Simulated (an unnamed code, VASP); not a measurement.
# PtSe2: VASP beside the unnamed code, part 2 of 2

Aim: how closely do two programs agree when they are given the same cell, functional and k mesh? The cell is taken from a series of runs on this material, whose earlier steps may have relaxed, scaled, displaced or heated it; both programs get it as it stands.

VASP 6.6.1 and the unnamed code.

So far: The starting structure; VASP: zone-centre phonons, PBE.

## (3) the unnamed code: zone-centre phonons, PBE

Level of this step: the unnamed code beside VASP: Kohn-Sham DFT, plane waves, PBE (unnamed code).

The unnamed code runs on its PAW soft_1 files.

The same cell, functional, mesh and smearing now go to the unnamed code, which takes its cutoff from its data sets.

File input.yaml:

```yaml
crystal:
  lattice:
    - [3.5992957532, 0.0, 0.0]
    - [-1.7996478766, 3.1485672303, 0.0]
    - [0.0, 0.0, 30.46]
  atoms:
    - { symbol: Pt, position: [0.3351019963, 0.6702039927, 0.3282994091] }
    - { symbol: Se, position: [0.6657823352, 0.3315646703, 0.3770207581] }
    - { symbol: Se, position: [0.6657823352, 0.3315646703, 0.27957806] }
  periodic: [true, true, false]
kpoints:
  mp_grid: { grid: [15, 15, 1] }
hamiltonian:
  xc: pbe
  pseudopotentials: { kind: paw, paw: { folder: soft_1 } }
scf:
  occupations: { method: methfessel_paxton, width: 0.2 }
output:
  eigenvalues: true
phonons:
  method: dfpt
```

Started as:

```sh
> dft run input.yaml --threads 4 --pin off --max-ram 16384MiB --backend cpu --events-out ev --progress --plain --runs-dir out
```

Numbers of over 12 decimals in the logs are rounded to 6 here.

The log of the run:

```text
Warning: crystal.symmetry: narrowed to the stabiliser of the run's FFT grids — unitary ops 4 → 2. A phonons.method: dfpt run fills in the rows of the dynamical matrix that it does not solve by its symmetry operations, which is exact only for operations that map its FFT grids onto themselves: filled in by any other, the frequencies could depend on the order in which like atoms are typed, or, by more than the grids' own error, on where the crystal sits among the grids' points. Excluded: 2 operations. The run can therefore solve more perturbations, solve them on more k-points, or both, and cost more. [rest of the remark cut]
Engine: dft, aarch64-unknown-linux-gnu
Pseudopotentials: kind: paw
Pseudopotential: Pt, paw, valence charge 18, recommended cutoff 420 eV (normal), soft_1/Pt.paw
Pseudopotential: Se, paw, valence charge 16, recommended cutoff 420 eV (normal), soft_1/Se.paw
Functional definition: PBE
  parameter kappa = 0.804
  parameter beta = 0.066725
  exchange = pbe_x(kappa = kappa, mu = beta*pi^2/3)
  correlation = pbe_c(beta = beta)
Crystal: 3 atoms, lattice volume = 345.192 Å³
Basis set: ecut = 420 eV, 6645 PW (Γ), exchange–correlation on 50×50×432 points (8 copies of the dense FFT grid, shifted against one another)
Bands: 30, of which v1, the nominal top of the filled ones, is band 25 counted from 1 (24 counted from 0)
Symmetry: 4 space group operations
k-points: 64 of 225 (irreducible under 2 space group operations, time reversal used)
Non-local potential: Pt, projectors of the file, l = 0: 3, l = 1: 2, l = 2: 2, l = 3: 1
Non-local potential: Se, projectors of the file, l = 0: 2, l = 1: 2, l = 2: 3, l = 3: 1
PAW form: soft (Blöchl's): semilocal exchange-correlation on the pseudo side does not see the compensation charge
PAW one-centre angular grid: Pt, 590 points (default); XC on 64 Gauss nodes
PAW one-centre angular grid: Se, 590 points (default); XC on 64 Gauss nodes
Initial density: superposition of atomic densities (neutral atoms: chi_scale 0, normalization atom)
Initial wavefunctions: pseudopotential atomic-orbital guess
Functional: x = pbe(κ = 0.804, μ = 0.219515), c = pbe(β = 0.066725)
SCF iter   1: F=—  HF=-23463.256638 eV  |F-HF|=—  |Δ(HF+E_count)|=         —  Δρ=2.86e-2  dr2=3.09e0  ethr=3.10e-3  ⟨swp⟩=11.7  Hψ=11149  notcnv=0
preconditioner: auto → LDOS  [metal: Δε(μ)=0.040 eV  Ē_g=8.841 eV  σ=0.200 eV  W_gap=0.16  n_scr=18 (ndim 8)  ℏωp=9.4 eV  f_vac=0.779  D(μ)=2.42/eV (n_scr^D=10)  β→1.0]
SCF iter   2: F=—  HF=-23462.792159 eV  |F-HF|=—  |Δ(HF+E_count)|=   4.64e-1  S|Δr|=    0.00e0  Δρ=8.19e-3  dr2=2.87e-1  ethr=3.10e-3  ⟨swp⟩=3.0  Hψ=5009  notcnv=0
SCF iter   3: F=—  HF=-23462.728715 eV  |F-HF|=—  |Δ(HF+E_count)|=   6.34e-2  S|Δr|=    0.00e0  Δρ=3.75e-3  dr2=7.03e-2  ethr=5.73e-4  ⟨swp⟩=3.1  Hψ=4589  notcnv=0
SCF iter   4: F=—  HF=-23462.706670 eV  |F-HF|=—  |Δ(HF+E_count)|=   2.20e-2  S|Δr|=    0.00e0  Δρ=1.26e-3  dr2=5.61e-3  ethr=1.41e-4  ⟨swp⟩=3.8  Hψ=5068  notcnv=0
SCF iter   5: F=—  HF=-23462.705469 eV  |F-HF|=—  |Δ(HF+E_count)|=   1.20e-3  S|Δr|=    0.00e0  Δρ=2.30e-4  dr2=1.81e-4  ethr=1.12e-5  ⟨swp⟩=2.9  Hψ=3722  notcnv=0
SCF iter   6: F=—  HF=-23462.705491 eV  |F-HF|=—  |Δ(HF+E_count)|=   2.23e-5  S|Δr|=    0.00e0  Δρ=5.52e-5  dr2=1.23e-5  ethr=3.62e-7  ⟨swp⟩=3.4  Hψ=4009  notcnv=0
SCF iter   7: F=—  HF=-23462.705497 eV  |F-HF|=—  |Δ(HF+E_count)|=   6.03e-6  S|Δr|=    0.00e0  Δρ=4.05e-6  dr2=4.23e-8  ethr=2.46e-8  ⟨swp⟩=3.5  Hψ=3989  notcnv=0
SCF iter   8: F=—  HF=-23462.705596 eV  |F-HF|=—  |Δ(HF+E_count)|=   9.91e-5  S|Δr|=    0.00e0  Δρ=9.88e-7  dr2=4.61e-9  ethr=8.46e-11  ⟨swp⟩=4.0  Hψ=4973  notcnv=0
SCF iter   9: F=—  HF=-23462.705596 eV  |F-HF|=—  |Δ(HF+E_count)|=   8.78e-9  S|Δr|=    0.00e0  Δρ=3.73e-7  dr2=6.48e-10  ethr=9.22e-12  ⟨swp⟩=3.1  Hψ=4211  notcnv=0
SCF iter  10: F=—  HF=-23462.705596 eV  |F-HF|=—  |Δ(HF+E_count)|=   1.63e-9  S|Δr|=    0.00e0  Δρ=9.29e-8  dr2=5.00e-11  ethr=1.30e-12  ⟨swp⟩=3.5  Hψ=4479  notcnv=0
SCF iter  11: F=-23462.705596 eV  HF=-23462.705596 eV  |F-HF|=7.28e-11  |Δ(HF+E_count)|=  6.04e-10  S|Δr|=    0.00e0  Δρ=2.63e-8  dr2=4.70e-12  ethr=1.00e-12  ⟨swp⟩=15.2  Hψ=13878  notcnv=0
SCF 1 converged in 11 iterations: F = -23462.705596 eV  dr2 = 4.70e-12
  greatest PAW one-centre occupation: 1.000 electrons in one spin orbital (limit 2), on the Pt atom at site 0 (counted from 0), in its partial waves of l = 0
DFPT response loops at Γ: preconditioner auto → none (partly filled bands, converged f_vac=0.780); β = 0.50; Broyden in place of MSR1
SCF converged after 11 iterations
Stability not checked: this state was not tested for a lower state beside it, because cold or Methfessel-Paxton smearing, or corrected tetrahedra, fill the levels in a way that the test cannot read (fill_not_monotonic; see scf.lower_state_search)
Free energy (F): -23462.705596 eV
Harris-Foulkes:  -23462.705596 eV  (|F-HF|=7.28e-11)
Internal energy: -23462.707529 eV  (E = F + TS)
E sigma→0 (E₀):  -23462.706079 eV
Entropy (-TS):   0.001933 eV (0.644 meV/atom)
Fermi energy:    -4.722620 eV
Step filling:    the computed levels leave a gap of 0.0036 eV = 0.0 smearing widths at the electron count; against every level under it full and every level over it empty, smearing changes F+E_penalty+E_count by +1.685 meV and its σ→0 estimate by +1.202 meV
--- Per-component energies (eV) ---
  E_band       = -1844.879354
  E_kinetic    = 815.217339
  E_local      = -129834.326149  (includes V_loc(G=0)·N_el)
  E_nonlocal   = -502.858621
  E_hartree    = 64411.405826
  E_xc         = -400.595313
  E_vxc        = -449.534060  (∫ρ·V_xc dr)
  E_paw        = -13745.226255  (= ΣΔE_a)
  E_vpaw       = -696.190294  (= ΣTr[D̂ρ^β])
  E_aug_tail   = 0.000377  (compensation charges beyond the density's cutoff)
  E_ewald      = 55793.675268
  E_smearing   = 0.001933  (= −TS)
  E_closure    = -0.000000  (closes the sum)
  Σ components = -23462.705596   (vs F -23462.705596, Δ=0.00e0)
--- Band table (eV; the first three rows and the last of 64) ---
  k-point 0: bands = [... 21 lower, -7.2764, -6.3053, -4.1503, -4.1057, -3.9620, -3.8548, -2.0386, -0.4110, ... 1 higher]
  k-point 1: bands = [... 21 lower, -7.3278, -6.2448, -4.3032, -4.2111, -4.1064, -3.9579, -1.7345 (-1.7345°), -0.3323, ... 1 higher]
  k-point 2: bands = [... 21 lower, -7.4825, -6.1386, -4.6988, -4.6867, -4.2384, -3.9886, -1.1295 (-1.1295°), -0.1209, ... 1 higher]
  k-point 63: bands = [... 21 lower, -8.1336, -7.2715, -6.8109, -5.6081, -4.4208, -3.4923, -0.4602, 1.4699, ... 1 higher]
  ° read free of the cell's end (the report's vacuum.weakly_bound_levels)
--- Phonons (Γ-DFPT): 9 representative perturbations + reference, on 64 of 225 k-points (Σ response iterations 48) ---
  ASR residual: 5.438e-5 → 0.000e0 eV/Å²; symmetrization residual: 2.296e-5 eV/Å²
  The last average, over the group as it would stand without the narrowing to the FFT grids, took up to 1.284e-5 eV/Å² of the zone centre's force constants
  ASR residual per site (eV/Å²): 5.44e-5 2.61e-5 1.95e-5
  Γ frequencies (cm⁻¹): 0.00 0.00 0.00 102.47 102.99 110.22 111.28 132.53 192.82
  non-analytic LO–TO correction: not included (Born effective charges unavailable; polar crystals: no LO–TO splitting at Γ)
```

It took 4.8 min on 4 threads of Arm Neoverse V1, shared host; peak memory 2.3 GiB.

Reading the cycles: dr2 is the Hartree energy of the density residual (eV), the measure of convergence; HF is the Harris–Foulkes estimate of the energy, which meets the free energy F at convergence.

## (4) Side by side

Known differences besides the potentials themselves: the unnamed code cuts the interaction across the vacuum, VASP repeats the sheet with a dipole correction (LDIPOL); the data sets hold 50 valence electrons in the unnamed code (on its PAW soft_1 files) and 22 in VASP; the cutoff is 420 eV in the unnamed code and 500 eV in VASP. Total energies have different zeros and are not compared.

The two programs side by side:

| quantity | unnamed code | VASP | difference |
| --- | --- | --- | --- |
| frequency 1 of the sorted lists (cm⁻¹) | 0.0 | -18.7 | +18.7 |

That frequency is where the two lists differ most. Here are all the zone-centre modes by rising frequency (cm⁻¹; imaginary ones negative). Three are rigid translations and should lie at zero:

| program | modes |
| --- | --- |
| unnamed code | 0.0, 0.0, 0.0, 102.5, 103.0, 110.2, 111.3, 132.5, 192.8 |
| VASP | -18.7, 0.0, 0.0, 103.5, 104.6, 111.6, 112.6, 141.7, 193.9 |

Not compared: the zone-centre modes one by one (VASP has an acoustic mode far from zero). Where the cell holds vacuum, a pressure given here is an average over it and none of the material.

## (5) Outcome

```json
{
  "difference in frequency 1 of the sorted lists (zone-centre phonons, PBE)": "19 cm⁻¹"
}
```

**Reading.** The difference in frequency 1 of the sorted lists is 19 cm⁻¹ (zone-centre phonons, PBE). The data sets hold unlike numbers of valence electrons (50 in the unnamed code and 22 in VASP), so part of the differences may come from the potentials. What causes the difference of the zone-centre phonons, PBE pair stays open here. Such differences can come from data sets, numerical settings and the points named under the comparisons, not from the functional's error against experiment.

## Going back: the dipole correction in a response run

The input and log of the run discussed here aren't shown above.

The input of VASP's phonon run of PtSe2 at PBE combines linear response (IBRION = 8) with the dipole correction (LDIPOL). VASP doesn't warn of that, but in this version the combination can spoil the modes that move atoms along the normal. The modes show it: a free slab can be moved in any direction at no cost, so three of them must be zero, yet only two lie within 10 cm⁻¹ of zero.

The rerun leaves the dipole correction out. Changes to INCAR:

```diff
-LDIPOL = .TRUE.
-IDIPOL = 3
-DIPOL = 0.5 0.5 0.328
-LVHAR = .TRUE.
-KPAR = 2
+KPAR = 8
```

KPAR shares the k points among the ranks. The runs side by side:

| run | LDIPOL |
| --- | --- |
| first run | on |
| rerun | off |
| finite displacements | on |

The modes in cm⁻¹, with imaginary ones negative and each column sorted, so that a row need not be the same vibration throughout:

| no. | first run | rerun | finite displacements | unnamed code, unchanged |
| --- | --- | --- | --- | --- |
| 1 | -18.7 | -0.1 | -0.1 | 0.0 |
| 2 | 0.0 | 0.0 | -0.1 | 0.0 |
| 3 | 0.0 | 0.0 | 0.0 | 0.0 |
| 4 | 103.5 | 103.5 | 103.2 | 102.5 |
| 5 | 104.6 | 104.5 | 103.8 | 103.0 |
| 6 | 111.6 | 111.6 | 111.8 | 110.2 |
| 7 | 112.6 | 112.6 | 112.7 | 111.3 |
| 8 | 141.7 | 136.7 | 132.9 | 132.5 |
| 9 | 193.9 | 193.5 | 193.5 | 192.8 |

Finite displacements (IBRION = 6) are an independent check, and do work with the dipole correction. Row by row, the rerun and that check differ by at most 3.8 cm⁻¹. The first run was on 2 MPI ranks of Intel Xeon 6975P-C (Granite Rapids), shared host. The new runs used another build of VASP 6.6.1, on 8 MPI ranks of AMD EPYC (Zen 3) in a virtual machine, shared host.

Row by row, the first run and the rerun differ most at no. 1 (-18.7 against -0.1 cm⁻¹). Row by row, the rerun and the unnamed code differ by at most 4.2 cm⁻¹. These values supersede the first ones. Other numbers and conclusions above still rest on the first settings, and may be off too.

[Lines on the potential files, build, host, timing and source positions are cut from VASP's logs without a mark.]

[Logs are printed without paths, hosts, clocks, repeated set-up lines and the standing remarks that a program may print on its own settings, such as how far it seeks lower states.]

[Hosts, paths, dates, database ids (printed as entryN), source tags and the programs' standing remarks are cut or masked in the printed files.]

[VASP runs that did not converge can be left out without a line of their own.]
